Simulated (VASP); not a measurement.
# SBr: vacancies and antisites compared, part 14 of 23

Wanted: a map of the native defects of SBr, all in one supercell and at one level. The start is a cell from a database of measured crystal structures.

VASP 6.6.1, plane waves and PAW; the level of theory is named at each step.

So far, formation energy of the neutral defect (eV): step 13 (energies of this defect, 31 atoms, defect vacancy, element …) 1.03.

### Step 17. Going on with the relaxation, 31 atoms, charge 1, defect S vacancy

Level of this step: PBEsol, spin-polarised, with small moments to start from; plane waves and PAW (Br, S) (VASP).

This cell carries charge +1, set by NELECT and balanced by a uniform background.

File INCAR:

```
SYSTEM = S15Br16
PREC = Normal
ENCUT = 300
EDIFF = 1E-05
NELM = 120
ISMEAR = 0
SIGMA = 0.05
LREAL = Auto
ALGO = Fast
GGA = PS
NELECT = 201
ISPIN = 2
MAGMOM = 0.6 0 0 0 0 0 0 0 0 0 0 0 0 0 0 0 0 0 0 0.6 0.6 0.6 0 0 0 0 0 0 0 0 0
LORBIT = 11
LWAVE = True
LCHARG = .FALSE.
NCORE = 8
IBRION = 2
NSW = 50
ISIF = 2
EDIFFG = -0.03
POTIM = 0.25
MAXMIX = 40
ISYM = 0
```

File POSCAR:

```
S15Br16
1.0
   13.7953304268      0.0000000000      0.0000000000
    0.0000000000      6.5588455060      4.9647445428
    0.0000000000     -6.5588455060      4.9647445428
Br S
16 15
Direct
    0.6114327182      0.2462199883      0.3049771365
    0.6671290089      0.2085108259      0.7512927695
    0.6655605499      0.7139019600      0.2797377529
    0.6634225218      0.7053036395      0.7698333787
    0.3656529182      0.2825607404      0.2377321217
    0.3344553944      0.2709885306      0.6960364137
    0.3376556107      0.7546183420      0.2178607799
    0.3315541198      0.7737257420      0.7100279588
    0.8309732776      0.4713540087      0.0332108495
    0.8312377149      0.4834089645      0.5338706933
    0.8341764200      0.9803134263      0.0371333806
    0.8295956719      0.9746349030      0.5268877747
    0.1641751516      0.0341304552      0.4707057877
    0.1678274835      0.0354290222      0.9742303688
    0.1667147478      0.5353240713      0.4790131624
    0.1658001161      0.5290855456      0.9758913935
    0.5486232080      0.3459043154      0.9222693715
    0.5449915138      0.8323712340      0.4673496902
    0.5450813316      0.8385909276      0.9499701993
    0.4955286698      0.4266242360      0.3384241798
    0.4575997474      0.4510218595      0.7991204791
    0.4511006297      0.9406263188      0.3554432702
    0.4524123656      0.9528682837      0.8419664643
    0.9539339137      0.1048803319      0.2158136747
    0.9523544390      0.1005430378      0.7098083604
    0.9528064755      0.5990580096      0.2127686561
    0.9524063571      0.6029955752      0.7131590094
    0.0459725359      0.2161098298      0.1057142327
    0.0444298736      0.2136954708      0.6016035256
    0.0454597930      0.7092886979      0.1013206729
    0.0446640512      0.7139664464      0.6058003618
```

File KPOINTS:

```
Automatic mesh
0
Gamma
1 2 2
0 0 0
```

The projector-augmented-wave data sets are Br and S (PBE family, release 64).

The run is started by

```sh
mpirun -np 8 vasp_std
```

Log:

```text
[... set-up lines as in an earlier step ...]
 entering main loop
       N       E                     dE             d eps       ncg     rms          rms(c)
DAV:   1     0.111838080022E+04    0.11184E+04   -0.62403E+04  1936   0.907E+02
DAV:   2     0.640460773456E+01   -0.11120E+04   -0.10857E+04  2526   0.215E+02
DAV:   3    -0.961259827365E+02   -0.10253E+03   -0.10086E+03  2144   0.744E+01
DAV:   4    -0.985826822053E+02   -0.24567E+01   -0.24313E+01  2384   0.125E+01
DAV:   5    -0.986481843130E+02   -0.65502E-01   -0.65417E-01  2631   0.192E+00BRMIX: very serious problems
 the old and the new charge density differ
 old charge density:   202.00000 new  200.99999
    0.501E+01
RMM:   6    -0.968070441789E+02    0.18411E+01   -0.23826E+00  1936   0.305E+00    0.298E+01
RMM:   7    -0.966147646836E+02    0.19228E+00   -0.31321E+00  1953   0.396E+00    0.330E+00
RMM:   8    -0.964475273186E+02    0.16724E+00   -0.49918E-01  1940   0.195E+00    0.134E+00
RMM:   9    -0.964634841136E+02   -0.15957E-01   -0.11848E-01  2019   0.863E-01    0.104E+00
[...]
RMM:  14    -0.964677749034E+02   -0.87944E-04   -0.25517E-04  2013   0.335E-02    0.338E-02
RMM:  15    -0.964678203448E+02   -0.45441E-04   -0.10794E-04  1793   0.198E-02    0.156E-02
RMM:  16    -0.964678296215E+02   -0.92767E-05   -0.23548E-05  1220   0.972E-03
   1 F= -.96467830E+02 E0= -.96463009E+02  d E =-.964678E+02  mag=     0.8705
[... from here on, the cycles between the ionic steps are left out ...]
   2 F= -.96476903E+02 E0= -.96471892E+02  d E =-.907318E-02  mag=     0.8592
   5 F= -.96482359E+02 E0= -.96477308E+02  d E =-.347741E-02  mag=     0.8520
   9 F= -.96487626E+02 E0= -.96482858E+02  d E =-.280578E-02  mag=     0.8537
  13 F= -.96492905E+02 E0= -.96488507E+02  d E =-.366740E-02  mag=     0.8603
  17 F= -.96499357E+02 E0= -.96495232E+02  d E =-.418289E-02  mag=     0.8658
  21 F= -.96500669E+02 E0= -.96496904E+02  d E =-.111465E-02  mag=     0.8811
  25 F= -.96503634E+02 E0= -.96499921E+02  d E =-.769606E-03  mag=     0.8831
  29 F= -.96507725E+02 E0= -.96504173E+02  d E =-.265535E-02  mag=     0.8880
  33 F= -.96510684E+02 E0= -.96507349E+02  d E =-.842931E-03  mag=     0.9003
  37 F= -.96512178E+02 E0= -.96508985E+02  d E =-.233702E-02  mag=     0.9055
  41 F= -.96515518E+02 E0= -.96512377E+02  d E =-.100520E-02  mag=     0.9079
  45 F= -.96516861E+02 E0= -.96513889E+02  d E =-.126824E-02  mag=     0.9157
  49 F= -.96518998E+02 E0= -.96516014E+02  d E =-.674625E-03  mag=     0.9158
  50 F= -.96520591E+02 E0= -.96517582E+02  d E =-.226763E-02  mag=     0.9155
[...]
opt :   6.7057  next Energy=   -96.521254 (dE=-0.293E-02)
 writing wavefunctions
```

Wall time 4.8 min (8 MPI ranks of Intel Xeon 6975P-C (Granite Rapids), shared host); peak memory 1.3 GiB.

From OUTCAR (step 17):

```text
 ion  position               nearest neighbor table
   1  0.611  0.246  0.305-  20 2.15
   2  0.667  0.209  0.751-  17 2.25
   3  0.666  0.714  0.280-  18 2.30
   4  0.663  0.705  0.770-  19 2.28
   5  0.366  0.283  0.238-  20 2.18
   6  0.334  0.271  0.696-  21 2.26
   7  0.338  0.755  0.218-  22 2.27
   8  0.332  0.774  0.710-  23 2.29
   9  0.831  0.471  0.033-  26 2.30
  10  0.831  0.483  0.534-  27 2.27
  11  0.834  0.980  0.037-  24 2.26
  12  0.830  0.975  0.527-  25 2.31
  13  0.164  0.034  0.471-  29 2.28
  14  0.168  0.035  0.974-  28 2.31
  15  0.167  0.535  0.479-  31 2.29
[...]
30  0.045  0.709  0.101-  26 1.94  16 2.28
  31  0.045  0.714  0.606-  27 1.92  15 2.29

 spin component 1
 k-point     1 :       0.0000    0.0000    0.0000
  band No.  band energies     occupation
    ...
     97       0.5781      1.00000
     98       0.6011      1.00000
     99       0.6382      1.00000
    100       0.7026      0.99999
    101       0.7417      0.99952
    102       2.5690      0.00000
    103       2.6386      0.00000
    104       2.8145      0.00000
    105       2.8350      0.00000
    106       2.8883      0.00000
    ...

 k-point     2 :       0.0000    0.5000    0.0000
  band No.  band energies     occupation
    ...
     97       0.5476      1.00000
     98       0.5865      1.00000
     99       0.6733      1.00000
    100       0.7030      0.99999
    101       0.8142      0.89525
    102       2.6305      0.00000
    103       2.7441      0.00000
    104       2.7884      0.00000
    105       2.9634      0.00000
    106       3.0835      0.00000
    ...

  Total       -8.5124275     -7.8253653     -8.7624236      0.2194952      0.3935328     -0.2287715
  in kB      -15.1802036    -13.9549664    -15.6260214      0.3914255      0.7017867     -0.4079679
  external PRESSURE =     -14.9203971 kB  Pullay stress =       0.0000000 kB

 POSITION                                       TOTAL-FORCE (eV/Angst)
 -----------------------------------------------------------------------------------
      8.26763     -0.31286      2.70328        -0.030502      0.021537      0.038355
      9.26309     -3.63932      4.69122         0.009777      0.010886     -0.019553
      9.19395      2.82280      4.89174         0.004042      0.003541     -0.001573
      9.15624     -0.45215      7.35624         0.001524     -0.005789      0.010462
      4.83442      0.26144      2.50185        -0.003489      0.018482     -0.023097
      4.69003     -2.69782      4.77722        -0.002295     -0.010997     -0.005391
      4.63855      3.49187      4.74564         0.019319     -0.005537      0.002507
      4.60263      0.41176      7.34567         0.015387     -0.005444      0.005986
     11.51542      2.85220      2.59892        -0.014133      0.014554     -0.024458
     11.49600     -0.34823      5.10366         0.007795      0.006611     -0.001358
     11.53875      6.17437      4.93398        -0.012897     -0.005072      0.013363
     11.48618      2.82891      7.49306         0.001842      0.005262      0.007007
      2.25427     -2.87357      2.55581         0.002537      0.006677     -0.007798
      2.36424     -6.13724      5.19686         0.033755     -0.014704     -0.002617
[...]
-----------------------------------------------------------------------------------
    total drift:                                0.001181      0.016901      0.016107

  FREE ENERGIE OF THE ION-ELECTRON SYSTEM (eV)
  ---------------------------------------------------
  free  energy   TOTEN  =       -96.5205909885 eV

  energy  without entropy=      -96.5145731659  energy(sigma->0) =      -96.51758208

 magnetization (x)
# of ion       s       p       d       tot
------------------------------------------
    1        0.001   0.048   0.001   0.050
    2        0.001   0.032   0.000   0.033
    3        0.000   0.013   0.000   0.014
    4        0.000   0.017   0.000   0.018
    5        0.002   0.077   0.001   0.080
    6        0.001   0.049   0.000   0.051
    7        0.000   0.010   0.000   0.011
    8        0.000   0.013   0.000   0.013
    9        0.000   0.007   0.000   0.008
   10        0.000   0.004   0.000   0.004
   11        0.000   0.009   0.000   0.009
   12        0.001   0.026   0.000   0.027
   13        0.000   0.003   0.000   0.003
[...]
--------------------------------------------------
tot          0.020   0.613   0.002   0.635

[... 5 parts as in an earlier step ...]

[... 11 further parts left out ...]
[key lines of the parts left out:]
E-fermi :   0.8586
```

Step by step (22 of 50):

| step | energy less that of the first step (eV) | largest force (eV/Å) |
| --- | --- | --- |
| 1 | 0.0000 | 0.2979 |
| 3 | -0.0111 | 0.1510 |
| 6 | -0.0159 | 0.0512 |
| 8 | -0.0183 | 0.0874 |
| 10 | -0.0211 | 0.0711 |
| 13 | -0.0251 | 0.1065 |
| 15 | -0.0290 | 0.1141 |
| 17 | -0.0315 | 0.1657 |
| 20 | -0.0332 | 0.0811 |
| 22 | -0.0339 | 0.0626 |
| 24 | -0.0350 | 0.0632 |
| 27 | -0.0372 | 0.0808 |
| 29 | -0.0399 | 0.0712 |
| 31 | -0.0420 | 0.1238 |
| 34 | -0.0438 | 0.0575 |
| 36 | -0.0443 | 0.0675 |
| 38 | -0.0457 | 0.0696 |
| 41 | -0.0477 | 0.0618 |
| 43 | -0.0478 | 0.0665 |
| 45 | -0.0490 | 0.0747 |
| 48 | -0.0505 | 0.0718 |
| 50 | -0.0528 | 0.0535 |

The atoms that moved most (Å):

| atom | dx | dy | dz | length |
| --- | --- | --- | --- | --- |
| S21 | 0.162 | 0.135 | -0.158 | 0.263 |
| S20 | -0.238 | 0.023 | -0.056 | 0.246 |
| Br5 | -0.210 | -0.033 | -0.081 | 0.227 |
| Br14 | 0.049 | 0.020 | 0.184 | 0.192 |
| Br1 | -0.167 | 0.073 | -0.033 | 0.185 |
| Br2 | 0.060 | -0.079 | -0.074 | 0.124 |
| Br11 | 0.031 | -0.012 | -0.117 | 0.122 |
| Br12 | 0.042 | -0.108 | 0.038 | 0.122 |

Final coordinates:

```xyz
31
Lattice="13.7953 0.0000 0.0000 0.0000 6.5588 4.9647 0.0000 -6.5588 4.9647" Properties=species:S:1:pos:R:3 pbc="T T T"
Br    8.2676   -0.3129    2.7033
Br    9.2631   -3.6393    4.6912
Br    9.1939    2.8228    4.8917
Br    9.1562   -0.4522    7.3562
Br    4.8344    0.2614    2.5019
Br    4.6900   -2.6978    4.7772
Br    4.6386    3.4919    4.7456
Br    4.6026    0.4118    7.3457
Br   11.5154    2.8522    2.5989
Br   11.4960   -0.3482    5.1037
Br   11.5388    6.1744    4.9340
Br   11.4862    2.8289    7.4931
Br    2.2543   -2.8736    2.5558
Br    2.3642   -6.1372    5.1969
Br    2.2908    0.3983    5.0945
Br    2.3090   -2.9896    7.4484
S     7.6393   -3.7027    6.2565
S     7.5118    2.3812    6.3788
S     7.4979   -0.7723    8.9006
S     6.5977    0.6020    3.7423
S     6.4752   -2.1486    6.0491
S     6.2055    3.8108    6.3603
S     6.2473    0.7096    8.9006
S    13.1259   -0.7077    1.5671
S    13.1513   -3.9985    4.1006
S    13.1902    2.5670    4.1217
S    13.1664   -0.7574    6.6016
S     0.5866    0.7601    1.6404
S     0.5899   -2.5163    4.0728
S     0.6811    4.0010    4.0349
S     0.6359    0.6963    6.6423
```

The run used up its steps with a largest force of 0.05 eV/Å at its last finished step, short of the threshold. The session uses it under a looser, picked bar, without proof that a minimum is near.

### Finishing the relaxation

The relaxation in step 17 stopped after 50 ionic steps without meeting its force threshold of 0.03 eV/Å, because NSW = 50 allowed no more. The sign is a missing line: its log doesn't end with «reached required accuracy». So its last structure isn't yet a minimum, and its CONTCAR becomes the POSCAR of a further run.

The new tries, beside the failed run:

| run | outcome | wall time |
| --- | --- | --- |
| first run | not converged after 50 ionic steps | 4.8 min |
| a restart from CONTCAR | converged after 28 ionic steps | 9.3 min |

The first run was on 8 MPI ranks of Intel Xeon 6975P-C (Granite Rapids), shared host. The rerun used another build of VASP 6.6.1, on 8 MPI ranks of AMD EPYC (Zen 3) in a virtual machine, shared host. The input that worked differs from the first in these lines:

```diff
-NSW = 50
+NSW = 200
```

Started by `mpirun -np 8 vasp_std`, it ends with:

```text
DAV:   1    -0.965276911177E+02   -0.75287E-05   -0.44542E-03  2128   0.145E-01    0.646E-02
RMM:   2    -0.965277105672E+02   -0.19450E-04   -0.17255E-04  1936   0.346E-02    0.538E-02
RMM:   3    -0.965277146997E+02   -0.41325E-05   -0.34399E-05  1306   0.145E-02
  28 F= -.96527715E+02 E0= -.96524508E+02  d E =-.644786E-03  mag=     0.9126
 curvature:  -4.27 expect dE=-0.693E-03 dE for cont linesearch -0.169E-04
 trial: gam= 0.30918 g(F)=  0.162E-03 g(S)=  0.000E+00 ort = 0.916E-04 (trialstep = 0.192E+01)
 search vector abs. value=  0.421E-03
 reached required accuracy - stopping structural energy minimisation
 writing wavefunctions
```

Among its results: energy -96.5245 eV; gap 0.095 eV; pressure -1.52 GPa; moment of the cell 0.913 μB. The further steps changed the free energy by -7.1 meV for the cell. Wherever the unfinished run's energy is used above, it is off by that much.

(Part 14 of 23 ends here.)

[Lines on the potential files, build, host, timing and source positions are cut from VASP's logs without a mark.]

[Logs are printed without paths, hosts, clocks, repeated set-up lines and the standing remarks that a program may print on its own settings, such as how far it seeks lower states.]

[Hosts, paths, dates, database ids (printed as entryN), source tags and the programs' standing remarks are cut or masked in the printed files.]

[In band tables of VASP the shares of atoms and orbitals are scaled to a sum of 1 inside the atoms' spheres.]

[Runs that stopped without an error message from VASP are left out.]
